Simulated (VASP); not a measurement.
# G0W0 gap of TiO2 (Rutile) against strain, part 4 of 5

How does the quasiparticle gap of TiO2 (Rutile) follow strain, and does the starting functional get the slope right? The cell is of the rutile type, one of the forms listed for this formula. The start is a cell from a database of measured crystal structures.

VASP 6.6.1, plane waves and PAW; the level of theory is named at each step.

So far, quasiparticle gap on the mesh (eV): step 5 (G0W0) 3.42. Also gap on the k-mesh (eV): step 4 (empty bands) 1.84; step 6 (ground state of a strained cell, scale 0.98) 1.92.

## Step 8: G0W0, scale 0.98

This step: G0W0 on PBE, no spin polarisation; plane waves and PAW (Ti_sv_GW, O_GW) (VASP 6.6.1).

G0W0 on the strained cell, with unchanged settings.

INCAR reads:

```
SYSTEM = TiO2
PREC = Accurate
ENCUT = 440
ISMEAR = 0
SIGMA = 0.01
LREAL = .FALSE.
GGA = PE
NBANDS = 192
LASPH = .TRUE.
ALGO = EVGW0
NELMGW = 1
ENCUTGW = 120
NOMEGA = 48
PRECFOCK = Fast
NBANDSGW = 32
LWAVE = .FALSE.
LCHARG = .FALSE.
```

POSCAR reads:

```
TiO2
1.0
    4.5003560000      0.0000000000      0.0000000000
    0.0000000000      4.5003560000      0.0000000000
    0.0000000000      0.0000000000      2.9574000000
Ti O
2 4
Direct
    0.5000000000      0.5000000000      0.5000000000
    0.0000000000      0.0000000000      0.0000000000
    0.8040255103      0.1959744897      0.5000000000
    0.6959744897      0.6959744897      0.0000000000
    0.1959744897      0.8040255103      0.5000000000
    0.3040255103      0.3040255103      0.0000000000
```

KPOINTS reads:

```
Automatic mesh
0
Gamma
4 4 4
0 0 0
```

The projector-augmented-wave data sets are Ti_sv_GW and O_GW (PBE family, release 64).

Started as:

```bash
$ mpirun -np 8 vasp_std
```

Output:

```text
[banner, memory and clock lines left out]
running    8 mpi-ranks, on    1 nodes
[...]
[... a notice as in an earlier step ...]

 [... a notice as in an earlier step ...]

 LDA part: xc-table for (Slater+PW92), standard interpolation
 found WAVECAR, reading the header
 POSCAR, INCAR and KPOINTS ok, starting setup
[...]
reading WAVECAR
 the WAVECAR file was read successfully
 initial charge from wavefunction
 available memory per node:    118.80 GB, setting MAXMEM to    121648

 The Fermi energy was updated, please check that it is located mid-gap
 values below the HOMO (VB) or above the LUMO (CB) will cause erroneous energies
 E-fermi :   6.3054

 calculate exact exchange contribution
 the WAVEDER file was read successfully
energies w=
    0.000    0.000    0.857    0.000    1.711    0.000    2.558    0.000
    3.395    0.000    4.219    0.000    5.030    0.000    5.826    0.000
    6.607    0.000    7.374    0.000    8.127    0.000    8.867    0.000
[...]
total number of BLAS operations       3401.40 Gflops
NQ=  14    0.2500    0.0000    0.5000,
|.........|.........|.........|.........|.........|.........|.........|.........
 performed      14299000 updates of chi_q(r,r)
 total number of BLAS operations       3700.79 Gflops
NQ=  15    0.5000    0.0000    0.5000,
|.........|.........|.........|.........|.........|.........|.........|.........
 performed      15183000 updates of chi_q(r,r)
 total number of BLAS operations       3920.04 Gflops
NQ=  16    0.2500    0.2500    0.5000,
|.........|.........|.........|.........|.........|.........|.........|.........
 performed      16141000 updates of chi_q(r,r)
 total number of BLAS operations       4162.98 Gflops
NQ=  17    0.5000    0.2500    0.5000,
|.........|.........|.........|.........|.........|.........|.........|.........
 performed      17296000 updates of chi_q(r,r)
 total number of BLAS operations       4449.22 Gflops
NQ=  18    0.5000    0.5000    0.5000,
|.........|.........|.........|.........|.........|.........|.........|.........
 performed      18033000 updates of chi_q(r,r)
 total number of BLAS operations       4631.92 Gflops
 resolving degeneracies of screened two electron integrals

 calculate QP shifts <psi_nk| G(iteration)W_0 |psi_nk>: iteration 1
 entering main loop
```

Elapsed: 3.6 min, on 8 MPI ranks of Intel Xeon 6975P-C (Granite Rapids), shared host; peak memory 1.9 GiB; 27 min of CPU time.

OUTCAR, selected parts (step 8):

```text
 QP shifts <psi_nk| G(iteration)W_0 |psi_nk>: iteration 1
 for sc-GW calculations column KS-energies equals QP-energies in previous step
 and V_xc(KS)=  KS-energies - (<T + V_ion + V_H > + <T+V_H+V_ion>^1  + <V_x>^1)
 k-point   1 :       0.0000    0.0000    0.0000
  band No.  KS-energies  QP-energies   sigma(KS)   V_xc(KS)     V^pw_x(r,r')   Z            occupation Imag(sigma)
    ...
     21       4.5551       4.3347     -20.8936     -20.5927     -25.4012       0.7324       2.0000       0.3499
     22       4.8742       4.7398     -20.7416     -20.5578     -25.1765       0.7313       2.0000       0.3477
     23       4.8742       4.7398     -20.7416     -20.5578     -25.1765       0.7313       2.0000       0.3477
     24       5.3459       5.2020     -20.4701     -20.2701     -25.1567       0.7198       2.0000       0.3738
     25       7.2649       8.7768     -17.4831     -19.5624     -11.1846       0.7271       0.0000      -0.3796
     26       7.6076       9.0267     -17.3462     -19.2953     -11.2919       0.7281       0.0000      -0.3815
     27       7.7550       9.2474     -17.8189     -19.9167     -11.3246       0.7114       0.0000      -0.4093
     28       7.8718       9.4175     -18.0976     -20.2609     -11.4871       0.7145       0.0000      -0.4139
    ...

[... 2 parts as in an earlier step ...]

[... 1 further part left out ...]
[key lines of the parts left out:]
E-fermi :   6.3054
```

The gap is now 3.513 eV, +88 meV against the unstrained cell.

(Continued.)

[Lines on the potential files, build, host, timing and source positions are cut from VASP's logs without a mark.]

[Logs are printed without paths, hosts, clocks, repeated set-up lines and the standing remarks that a program may print on its own settings, such as how far it seeks lower states.]

[Hosts, paths, dates, database ids (printed as entryN), source tags and the programs' standing remarks are cut or masked in the printed files.]

[Pressures printed for these runs are not shown converged in the cutoff: they can be off by several GPa and have the wrong sign.]

[In band tables of VASP the shares of atoms and orbitals are scaled to a sum of 1 inside the atoms' spheres.]
